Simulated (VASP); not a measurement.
The system is C.

```
C
1.0
     2.46729    0.00000    0.00000
    -1.23365    2.13674    0.00000
     0.00000    0.00000    7.80307
C
4
Cartesian
  0.0000 0.0000 1.9508
  0.0000 0.0000 5.8523
  0.0000 1.4245 1.9508
  1.2336 0.7122 5.8523
```

```yaml
Program: VASP 6.6.1
Task: relaxation of cell and atoms
Functional: PBE
Dispersion: D3(BJ)
Potentials_or_basis: VASP PAW PBE potentials, recommended
Cutoff: 350 eV
k_mesh: 15 × 15 × 4
Occupations: gaussian, width 0.02 eV
Spin: no spin polarisation
```

At the start: pressure -6.4 GPa; volume 10.28 Å³/atom.

Q: Where does the relaxation end?

A: After 16 steps the energy has fallen by 48.0 meV/atom and the volume is 8.56 Å³/atom (-16.8 %); space group P6_3/mmc (No. 194).

Step by step:
| step | energy change (eV) | largest force (eV/Å) | pressure (GPa) | volume (Å³) |
| --- | --- | --- | --- | --- |
| 1 | 0.0000 | 0.0000 | -6.37 | 41.14 |
| 2 | -0.0126 | 0.0000 | 8.36 | 38.75 |
| 3 | -0.0298 | 0.0000 | 1.70 | 39.76 |
| 4 | -0.0729 | 0.0000 | 1.36 | 38.96 |
| 5 | -0.1526 | 0.0000 | 0.27 | 36.93 |
| 6 | -0.1708 | 0.0000 | -2.26 | 32.80 |
| 7 | -0.1906 | 0.0000 | -1.15 | 34.73 |
| 8 | -0.1913 | 0.0000 | -1.31 | 34.47 |
| 9 | -0.1913 | 0.0000 | -1.39 | 34.36 |
| 10 | -0.1884 | 0.0000 | 3.26 | 33.72 |
| 11 | -0.1919 | 0.0000 | -0.05 | 34.17 |
| 12 | -0.1919 | 0.0000 | -0.03 | 34.17 |
| 13 | -0.1919 | 0.0000 | 0.00 | 34.18 |
| 14 | -0.1919 | 0.0000 | 0.05 | 34.22 |
| 15 | -0.1919 | 0.0000 | -0.15 | 34.26 |
| 16 | -0.1919 | 0.0000 | -0.01 | 34.24 |

Final structure:
```yaml
crystal:
  lattice:
    - [2.45981, 0.00000, 0.00000]
    - [-1.22990, 2.13025, 0.00000]
    - [0.00000, 0.00000, 6.53354]
  atoms:
    - { symbol: C, position: [0.00000, 0.00000, 0.25000] }
    - { symbol: C, position: [0.00000, 0.00000, 0.75000] }
    - { symbol: C, position: [0.33333, 0.66667, 0.25000] }
    - { symbol: C, position: [0.66667, 0.33333, 0.75000] }
```

Caveat: the volume moved by over fifteen percent.

The PBE+D3(BJ) cell relaxation behind this (4 atoms in its input) took 88 s on one MPI rank of Intel Xeon 6975P-C (Granite Rapids). The command was `mpirun -np 1 vasp_std > vasp.out`. The host was shared with other jobs.

Follow-up:

There is a fault in the input of the VASP run above. ENCUT = 350 eV lies below the default cutoff (ENMAX) of the C potential. An incomplete basis shows most in the stress, where it acts as a false pressure (Pulay stress), and so also in a relaxed cell. The usual choice for stresses is about 1.3 times the largest ENMAX.

The run was repeated with this line in the INCAR, and nothing else changed:

```
ENCUT = 520
```

|  | first run | second run |
| --- | --- | --- |
| relaxed volume per atom (Å³) | 8.56 | 8.80 |
| relaxed length of the first cell vector (Å) | 2.460 | 2.466 |
| relaxed length of the third cell vector (Å) | 6.534 | 6.680 |

With the change the relaxed volume per atom grows by 0.24 Å³ (2.8 %). As far as this setting goes, the second run's values are the better ones. But the second run ends far from its input cell, whose plane waves it kept, so it should be relaxed again from there. The other settings and the input cell are as before, and weren't tested.

Both runs used VASP 6.6.1, the later one in a build with local bug fixes that don't change this comparison. The second took 183 s on one core of an Intel Xeon 6975P-C, on a shared host.
